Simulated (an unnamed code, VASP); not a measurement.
# GaSb in two plane-wave programs

One calculation is typed for both programs; each brings its own data sets. How far apart do they land? The cell is taken from a series of runs on this material, whose earlier steps may have relaxed, scaled, displaced or heated it; both programs get it as it stands.

Main program and level: unnamed code; plane waves, with VASP 6.6.1 beside it; LDA.

## (1) The starting structure

The cell holds 2 atoms: 1 Ga and 1 Sb. Cell: a = 4.226 Å, b = 4.226 Å, c = 25.200 Å, α = 90.0°, β = 90.0°, γ = 120.0°. Vacuum lies along c.

Structure file:

```cif
data_structure
_symmetry_space_group_name_H-M 'P 1'
_symmetry_Int_Tables_number 1
_cell_length_a 4.2259
_cell_length_b 4.2259
_cell_length_c 25.2000
_cell_angle_alpha 90.000
_cell_angle_beta 90.000
_cell_angle_gamma 120.000
_cell_volume 389.74
loop_
_atom_site_label
_atom_site_type_symbol
_atom_site_fract_x
_atom_site_fract_y
_atom_site_fract_z
_atom_site_occupancy
Ga1 Ga 0.33333 0.66667 0.41028 1
Sb2 Sb 0.66667 0.33333 0.38337 1
```

## (2) VASP: zone-centre phonons, LDA

Second derivatives magnify differences that forces hide, and they need a tight electronic threshold.

Lines of VASP's logs that name or quote its potential files are left out.

INCAR reads:

```
SYSTEM = GaSb
PREC = Accurate
ENCUT = 500
EDIFF = 1E-08
NELM = 120
ISMEAR = 0
SIGMA = 0.01
LREAL = .FALSE.
ALGO = Normal
GGA = PW92
NBANDS = 15
LORBIT = 11
LWAVE = .FALSE.
LCHARG = .FALSE.
ISIF = 2
LDIPOL = .TRUE.
IDIPOL = 3
DIPOL = 0.5 0.5 0.397
LVHAR = .TRUE.
IBRION = 8
LASPH = .TRUE.
GGA_COMPAT = .FALSE.
EFERMI = MIDGAP
NELMDL = -8
KPAR = 2
```

POSCAR reads:

```
GaSb
1.0
    4.2259187487      0.0000000000      0.0000000000
   -2.1129593743      3.6597529907      0.0000000000
    0.0000000000      0.0000000000     25.2000000000
Ga Sb
1 1
Direct
    0.3333333333      0.6666666667      0.4102804194
    0.6666666666      0.3333333334      0.3833703743
```

KPOINTS reads:

```
Automatic mesh
0
Gamma
9 9 1
0 0 0
```

Potentials, in the order of the species: Ga_d and Sb (LDA family, release 64).

On the command line:

```console
$ mpirun -np 2 vasp_std
```

Numbers of over 12 decimals in the logs are rounded to 6 here.

The program printed:

```text
[banner, memory and clock lines left out]
running    2 mpi-ranks, on    1 nodes
 distrk:  each k-point on    1 cores,    2 groups
 distr:  one band on    1 cores,    1 groups

 POSCAR found type information on POSCAR GaSb
 POSCAR found :  2 types and       2 ions
|                                                                             |
|               ----> ADVICE to this user running VASP <----                  |
|                                                                             |
|     You enforced a specific xc type in the INCAR file but a different       |
|     [... a line on the potential file left out ...]
|     I HOPE YOU KNOW WHAT YOU ARE DOING!                                     |
|                                                                             |

 LDA part: xc-table for (Slater(with rela. corr.)+PW92), standard interpolation
 POSCAR, INCAR and KPOINTS ok, starting setup
 FFT: planning ... GRIDC
 FFT: planning ... GRID_SOFT
 FFT: planning ... GRID
 WAVECAR not read
 entering main loop
       N       E                     dE             d eps       ncg     rms          rms(c)
DAV:   1     0.704543794717E+02    0.70454E+02   -0.67415E+03   440   0.808E+02
DAV:   2    -0.225017847131E+01   -0.72705E+02   -0.69584E+02   467   0.165E+02
DAV:   3    -0.763542052641E+01   -0.53852E+01   -0.53647E+01   444   0.501E+01
DAV:   4    -0.783033465317E+01   -0.19491E+00   -0.19483E+00   521   0.109E+01
DAV:   5    -0.783837548474E+01   -0.80408E-02   -0.80406E-02   545   0.188E+00
DAV:   6    -0.783847560817E+01   -0.10012E-03   -0.10012E-03   521   0.228E-01
DAV:   7    -0.783848093208E+01   -0.53239E-05   -0.53239E-05   524   0.505E-02
DAV:   8    -0.783848100673E+01   -0.74650E-07   -0.74620E-07   549   0.555E-03    0.330E+00
DAV:   9    -0.767293297309E+01    0.16555E+00   -0.21590E-01   473   0.533E+00    0.186E+00
DAV:  10    -0.761412754808E+01    0.58805E-01   -0.14353E-01   472   0.259E+00    0.442E-01
DAV:  11    -0.761122886643E+01    0.28987E-02   -0.18115E-02   479   0.134E+00    0.179E-01
DAV:  12    -0.761078204925E+01    0.44682E-03   -0.20194E-03   493   0.334E-01    0.637E-02
DAV:  13    -0.761097428331E+01   -0.19223E-03   -0.16872E-04   535   0.125E-01    0.306E-02
DAV:  14    -0.761119211080E+01   -0.21783E-03   -0.67352E-04   458   0.978E-02    0.398E-02
[...]
DAV:  21    -0.761246577003E+01   -0.21339E-04   -0.95986E-07   430   0.235E-03    0.340E-04
DAV:  22    -0.761247319754E+01   -0.74275E-05   -0.28694E-07   443   0.139E-03    0.242E-04
DAV:  23    -0.761247475940E+01   -0.15619E-05   -0.30731E-08   403   0.648E-04    0.177E-04
DAV:  24    -0.761247515416E+01   -0.39476E-06   -0.71317E-09   367   0.282E-04    0.409E-05
DAV:  25    -0.761247522933E+01   -0.75166E-07   -0.71791E-11   390   0.130E-04    0.351E-05
DAV:  26    -0.761247526726E+01   -0.37932E-07    0.34683E-11   299   0.722E-05    0.150E-05
DAV:  27    -0.761247528062E+01   -0.13356E-07    0.29811E-10   348   0.526E-05    0.853E-06
DAV:  28    -0.761247528194E+01   -0.13197E-08    0.51961E-10   397   0.316E-05
   1 F= -.76124753E+01 E0= -.76124753E+01  d E =0.000000E+00
 Linear response reoptimize wavefunctions to high precision
DAV:   1    -0.761247528546E+01   -0.35170E-08    0.50250E-10   355   0.222E-05
DAV:   2    -0.761247528548E+01   -0.25466E-10    0.53849E-10   369   0.976E-06
 Linear response DOF=           4
 Linear response progress:
  Degree of freedom:   1/  4
       N       E                     dE             d eps       ncg     rms          rms(c)
RMM:   1    -0.169345311359E+00   -0.16935E+00    0.12050E-02  1491   0.842E+00
RMM:   2    -0.167630789358E+00    0.17145E-02   -0.39903E-02  2240   0.144E+00    0.465E-02
RMM:   3    -0.167328340190E+00    0.30245E-03   -0.30647E-03  2345   0.382E-01    0.315E-02
RMM:   4    -0.167246616992E+00    0.81723E-04   -0.58043E-04  2466   0.147E-01    0.150E-02
RMM:   5    -0.167220837196E+00    0.25780E-04   -0.93656E-05  2541   0.554E-02    0.494E-03
RMM:   6    -0.167225426555E+00   -0.45894E-05   -0.13502E-05  2526   0.219E-02    0.242E-03
RMM:   7    -0.167230027208E+00   -0.46007E-05    0.19648E-06  2625   0.106E-02    0.324E-04
RMM:   8    -0.167228813615E+00    0.12136E-05   -0.30844E-06  2612   0.528E-03    0.248E-04
RMM:   9    -0.167228559922E+00    0.25369E-06   -0.14533E-06  2609   0.267E-03    0.467E-05
RMM:  10    -0.167228701613E+00   -0.14169E-06    0.23991E-07  2596   0.142E-03    0.932E-05
RMM:  11    -0.167229255073E+00   -0.55346E-06   -0.59778E-07  2636   0.782E-04    0.140E-05
RMM:  12    -0.167229086274E+00    0.16880E-06   -0.16437E-07  2448   0.423E-04    0.426E-05
RMM:  13    -0.167229184772E+00   -0.98498E-07    0.18200E-07  2573   0.238E-04    0.139E-05
RMM:  14    -0.167229298741E+00   -0.11397E-06   -0.46568E-08  2499   0.136E-04    0.105E-05
RMM:  15    -0.167229319770E+00   -0.21029E-07   -0.63032E-08  2487   0.785E-05    0.453E-06
RMM:  16    -0.167229342764E+00   -0.22994E-07    0.37111E-08  2398   0.501E-05    0.380E-07
RMM:  17    -0.167229348047E+00   -0.52831E-08   -0.19309E-08  2352   0.331E-05    0.301E-07
 first order change of Fermi-energy  -0.12418E+01
 force on displaced ion       1 direction 1 : -10.484   0.001  -0.000
 Linear response progress:
  Degree of freedom:   2/  4
       N       E                     dE             d eps       ncg     rms          rms(c)
RMM:   1    -0.171279587021E+00   -0.17128E+00    0.36373E-01   452   0.943E+00
RMM:   2    -0.174164621782E+00   -0.28850E-02   -0.22860E-02   694   0.120E+00    0.169E-01
RMM:   3    -0.168679628284E+00    0.54850E-02   -0.75893E-03   654   0.532E-01    0.463E-02
RMM:   4    -0.168195073795E+00    0.48455E-03   -0.25756E-03   658   0.291E-01    0.364E-02
RMM:   5    -0.168302465928E+00   -0.10739E-03   -0.39602E-04   719   0.105E-01    0.135E-02
RMM:   6    -0.168437293057E+00   -0.13483E-03   -0.54950E-05   666   0.449E-02    0.916E-03
RMM:   7    -0.168579063810E+00   -0.14177E-03   -0.34215E-05   672   0.271E-02    0.385E-03
RMM:   8    -0.168626440887E+00   -0.47377E-04   -0.19193E-05   689   0.160E-02    0.265E-03
RMM:   9    -0.168648660448E+00   -0.22220E-04   -0.95862E-06   750   0.937E-03    0.112E-03
RMM:  10    -0.168658653305E+00   -0.99929E-05   -0.50694E-06   686   0.506E-03    0.686E-04
RMM:  11    -0.168653777339E+00    0.48760E-05   -0.26171E-06   718   0.325E-03    0.412E-04
RMM:  12    -0.168652046668E+00    0.17307E-05   -0.57533E-07   689   0.167E-03    0.210E-04
RMM:  13    -0.168647136700E+00    0.49100E-05   -0.17001E-07   671   0.926E-04    0.113E-04
RMM:  14    -0.168645592052E+00    0.15446E-05   -0.63027E-08   682   0.623E-04    0.799E-05
RMM:  15    -0.168645084845E+00    0.50721E-06   -0.11611E-08   674   0.251E-04    0.417E-05
RMM:  16    -0.168645087702E+00   -0.28565E-08   -0.11134E-09   690   0.156E-04    0.340E-05
 first order change of Fermi-energy   0.10269E+01
 force on displaced ion       1 direction 3 :  -0.000  -0.000   1.178
 Linear response progress:
  Degree of freedom:   3/  4
       N       E                     dE             d eps       ncg     rms          rms(c)
RMM:   1    -0.298890301081E-01   -0.29889E-01   -0.11967E-03  2423   0.149E+00
RMM:   2    -0.262083091517E-01    0.36807E-02   -0.51632E-03  2216   0.455E-01    0.756E-02
RMM:   3    -0.262762434416E-01   -0.67934E-04   -0.37759E-04  2421   0.140E-01    0.372E-02
RMM:   4    -0.263161755355E-01   -0.39932E-04   -0.38590E-05  2476   0.500E-02    0.969E-03
RMM:   5    -0.263425008395E-01   -0.26325E-04   -0.69844E-06  2629   0.203E-02    0.309E-03
RMM:   6    -0.263358519888E-01    0.66489E-05   -0.95440E-07  2538   0.712E-03    0.104E-03
RMM:   7    -0.263359938293E-01   -0.14184E-06   -0.33078E-07  2657   0.277E-03    0.350E-04
RMM:   8    -0.263362470367E-01   -0.25321E-06   -0.69587E-08  2539   0.115E-03    0.629E-05
RMM:   9    -0.263363145320E-01   -0.67495E-07   -0.83545E-09  2685   0.448E-04    0.294E-05
RMM:  10    -0.263362823894E-01    0.32143E-07    0.83370E-09  2573   0.198E-04    0.901E-06
RMM:  11    -0.263362923000E-01   -0.99106E-08   -0.85459E-10  2729   0.805E-05    0.535E-06
 first order change of Fermi-energy   0.12415E+01
 force on displaced ion       2 direction 1 : -10.483   0.002   0.000
 Linear response progress:
  Degree of freedom:   4/  4
       N       E                     dE             d eps       ncg     rms          rms(c)
RMM:   1    -0.405280883406E-01   -0.40528E-01   -0.62106E-03   699   0.120E+00
RMM:   2    -0.402979012138E-01    0.23019E-03   -0.21268E-03   710   0.289E-01    0.738E-02
RMM:   3    -0.396469953694E-01    0.65091E-03   -0.88669E-04   667   0.152E-01    0.273E-02
RMM:   4    -0.396136890249E-01    0.33306E-04   -0.12189E-04   724   0.685E-02    0.192E-02
RMM:   5    -0.396529519516E-01   -0.39263E-04   -0.31141E-05   733   0.311E-02    0.450E-03
RMM:   6    -0.396924706568E-01   -0.39519E-04   -0.29565E-06   712   0.137E-02    0.319E-03
RMM:   7    -0.397759076391E-01   -0.83437E-04   -0.48555E-06   726   0.878E-03    0.123E-03
RMM:   8    -0.397937804572E-01   -0.17873E-04   -0.12114E-06   752   0.344E-03    0.904E-04
RMM:   9    -0.398127175909E-01   -0.18937E-04   -0.18370E-06   704   0.295E-03    0.504E-04
RMM:  10    -0.398121678138E-01    0.54978E-06   -0.67724E-07   690   0.198E-03    0.265E-04
RMM:  11    -0.398094002275E-01    0.27676E-05   -0.58786E-07   715   0.143E-03    0.139E-04
RMM:  12    -0.398064291365E-01    0.29711E-05   -0.11929E-07   713   0.888E-04    0.668E-05
RMM:  13    -0.398044871025E-01    0.19420E-05   -0.53258E-08   696   0.606E-04    0.381E-05
RMM:  14    -0.398036382547E-01    0.84885E-06   -0.56056E-09   690   0.238E-04    0.268E-05
RMM:  15    -0.398034589734E-01    0.17928E-06   -0.32831E-09   752   0.143E-04    0.105E-05
RMM:  16    -0.398037453778E-01   -0.28640E-06    0.19178E-10   680   0.753E-05    0.505E-06
RMM:  17    -0.398039762440E-01   -0.23087E-06    0.85312E-11   691   0.496E-05    0.543E-06
RMM:  18    -0.398043555559E-01   -0.37931E-06    0.53519E-10   682   0.357E-05    0.255E-06
RMM:  19    -0.398044957824E-01   -0.14023E-06    0.26524E-10   756   0.164E-05    0.151E-06
RMM:  20    -0.398045888979E-01   -0.93116E-07    0.20092E-10   677   0.117E-05    0.626E-07
RMM:  21    -0.398046050577E-01   -0.16160E-07    0.24136E-10   663   0.782E-06    0.350E-07
RMM:  22    -0.398046139856E-01   -0.89279E-08    0.26310E-10   687   0.569E-06    0.164E-07
 first order change of Fermi-energy  -0.10734E+01
 force on displaced ion       2 direction 3 :   0.000  -0.000  -4.250
 Linear response finished
```

Hardware: 2 MPI ranks of Intel Xeon at 2.80GHz (Skylake/Cascade Lake), shared host.

From OUTCAR (step 2):

```text
ion  position               nearest neighbor table
   1  0.333  0.667  0.410-   2 2.53   2 2.53   2 2.53
   2  0.667  0.333  0.383-   1 2.53   1 2.53   1 2.53

  LATTYP: Found a hexagonal cell.
 ALAT       =     4.2259187487
 C/A-ratio  =     5.9632003118

 Subroutine GETGRP returns: Found  6 space group operations
 (whereof  6 operations were pure point group operations)

The static configuration has the point symmetry C_3v.

 Found     12 irreducible k-points:

   k-points           NKPTS =     12   k-points in BZ     NKDIM =     12   number of bands    NBANDS=     15

   dimension x,y,z NGX =    32 NGY =   32 NGZ =  192
   dimension x,y,z NGXF=    64 NGYF=   64 NGZF=  384

   ENCUT  =  500.0 eV  36.75 Ry    6.06 a.u.   7.70  7.70 45.95*2*pi/ulx,y,z

   NELECT =      18.0000    total number of electrons

 k-points in reciprocal lattice and weights: Automatic mesh
   0.00000000  0.00000000  0.00000000       0.012
   0.11111111  0.00000000  0.00000000       0.074
   0.22222222  0.00000000  0.00000000       0.074
   0.33333333  0.00000000  0.00000000       0.074
   0.44444444  0.00000000  0.00000000       0.074
   0.11111111  0.11111111  0.00000000       0.074
   0.22222222  0.11111111  0.00000000       0.148
   0.33333333  0.11111111  0.00000000       0.148
   0.44444444  0.11111111  0.00000000       0.074
   0.22222222  0.22222222  0.00000000       0.074
   0.33333333  0.22222222  0.00000000       0.148
   0.33333333  0.33333333  0.00000000       0.025

 dipolmoment           0.000000      0.000000     -0.040760 electrons x Angstroem

 average (electrostatic) potential at core
       1 -74.8906       2 -96.3898

  Total        0.6796405      0.6796405      0.0079509      0.0000000      0.0000000      0.0000000
  in kB        2.7939354      2.7939354      0.0326855      0.0000000      0.0000000      0.0000000
  external PRESSURE =       1.8735188 kB  Pullay stress =       0.0000000 kB

  energy-cutoff  :      500.00
  volume of cell :      389.74
      direct lattice vectors                 reciprocal lattice vectors
     4.225918749  0.000000000  0.000000000     0.236634933  0.136621242  0.000000000
    -2.112959374  3.659752991  0.000000000     0.000000000  0.273242485  0.000000000
     0.000000000  0.000000000 25.200000000     0.000000000  0.000000000  0.039682540

 POSITION                                       TOTAL-FORCE (eV/Angst)
 -----------------------------------------------------------------------------------
     -0.00000      2.43984     10.33907        -0.000000     -0.000000      0.015367
      2.11296      1.21992      9.66093         0.000000      0.000000     -0.015367
 -----------------------------------------------------------------------------------
    total drift:                                0.000001     -0.000000     -0.000185

 Eigenvectors and eigenvalues of the dynamical matrix
 ----------------------------------------------------

   1 f  =    7.602190 THz    47.765966 2PiTHz  253.581750 cm-1    31.440116 meV
             X         Y         Z           dx          dy          dz
     -0.000000  2.439835 10.339067    -0.581302   -0.545861   -0.000000
      2.112959  1.219918  9.660933     0.439886    0.413067    0.000000

   2 f  =    7.602190 THz    47.765966 2PiTHz  253.581750 cm-1    31.440116 meV
             X         Y         Z           dx          dy          dz
     -0.000000  2.439835 10.339067    -0.545861    0.581302    0.000000
      2.112959  1.219918  9.660933     0.413067   -0.439886   -0.000000

   3 f  =    3.118936 THz    19.596853 2PiTHz  104.036510 cm-1    12.898877 meV
             X         Y         Z           dx          dy          dz
     -0.000000  2.439835 10.339067     0.000000    0.000000   -0.281995
      2.112959  1.219918  9.660933     0.000000    0.000000    0.959416

   4 f/i=    0.000130 THz     0.000816 2PiTHz    0.004333 cm-1     0.000537 meV
             X         Y         Z           dx          dy          dz
     -0.000000  2.439835 10.339067    -0.573489   -0.187706    0.000000
      2.112959  1.219918  9.660933    -0.757857   -0.248051    0.000000

   5 f/i=    0.000130 THz     0.000816 2PiTHz    0.004333 cm-1     0.000537 meV
             X         Y         Z           dx          dy          dz
     -0.000000  2.439835 10.339067    -0.187706    0.573489   -0.000000
      2.112959  1.219918  9.660933    -0.248051    0.757857   -0.000000

   6 f/i=    2.308228 THz    14.503027 2PiTHz   76.994213 cm-1     9.546062 meV
             X         Y         Z           dx          dy          dz
     -0.000000  2.439835 10.339067     0.000000    0.000000    0.959416
      2.112959  1.219918  9.660933     0.000000    0.000000    0.281995

 ELASTIC MODULI CONTR FROM IONIC RELAXATION (kBar)
 Direction    XX          YY          ZZ          XY          YZ          ZX
 --------------------------------------------------------------------------------
 XX         -30.9710     30.8552     -0.6053     -0.0000    -20.2378     -0.0000
 YY          30.8552    -30.9710     -0.6053     -0.0000     20.2378      0.0000
 ZZ          -0.6053     -0.6053     -6.3245     -0.0000      0.0000      0.0000
 XY          -0.0000     -0.0000     -0.0000    -30.9131      0.0000    -26.2691
 YZ         -20.2378     20.2378      0.0000      0.0000    -13.2490     -0.0000
 ZX          -0.0000      0.0000      0.0000    -26.2691     -0.0000    -22.3228
 --------------------------------------------------------------------------------

 vacuum level on the upper side and lower side of the slab         1.111         1.588
```

The gap is read on the k-mesh alone, so it is an upper bound where the band edges lie off the mesh. Energies printed during the response cycles are not total energies of the cell.

## Rerun: the dipole correction in a response run

The input of VASP's phonon run in step 2 combines linear response (IBRION = 8) with the dipole correction (LDIPOL). VASP doesn't warn of that, but in this version the combination can spoil the modes that move atoms along the normal. The modes show it: a free slab can be moved in any direction at no cost, so three of them must be zero, yet only two lie within 10 cm⁻¹ of zero.

The rerun leaves the dipole correction out. Changes to INCAR:

```diff
-LDIPOL = .TRUE.
-IDIPOL = 3
-DIPOL = 0.5 0.5 0.397
-LVHAR = .TRUE.
-KPAR = 2
+KPAR = 4
```

KPAR shares the k points among the ranks. The runs side by side:

| run | LDIPOL |
| --- | --- |
| first run | on |
| rerun | off |
| finite displacements | on |

The modes in cm⁻¹, with imaginary ones negative and each column sorted, so that a row need not be the same vibration throughout:

| no. | first run | rerun | finite displacements |
| --- | --- | --- | --- |
| 1 | -77.0 | -0.5 | -0.4 |
| 2 | 0.0 | 0.0 | 0.0 |
| 3 | 0.0 | 0.0 | 0.0 |
| 4 | 104.0 | 130.1 | 129.8 |
| 5 | 253.6 | 253.6 | 253.6 |
| 6 | 253.6 | 253.6 | 253.6 |

Finite displacements (IBRION = 6) are an independent check, and do work with the dipole correction. Row by row, the rerun and that check differ by at most 0.3 cm⁻¹. The first run was on 2 MPI ranks of Intel Xeon at 2.80GHz (Skylake/Cascade Lake), shared host. The new runs used another build of VASP 6.6.1, on 4 MPI ranks of AMD EPYC (Zen 4) in a virtual machine, shared host.

Row by row, the first run and the rerun differ most at no. 1 (-77.0 against -0.5 cm⁻¹) and no. 4 (104.0 against 130.1 cm⁻¹). These values supersede the first ones. Other numbers and conclusions above still rest on the first settings, and may be off too.

(Continued in part 2 of 2.)

[Lines on the potential files, build, host, timing and source positions are cut from VASP's logs without a mark.]

[Logs are printed without paths, hosts, clocks, repeated set-up lines and the standing remarks that a program may print on its own settings, such as how far it seeks lower states.]

[Hosts, paths, dates, database ids (printed as entryN), source tags and the programs' standing remarks are cut or masked in the printed files.]

[VASP runs that did not converge can be left out without a line of their own.]
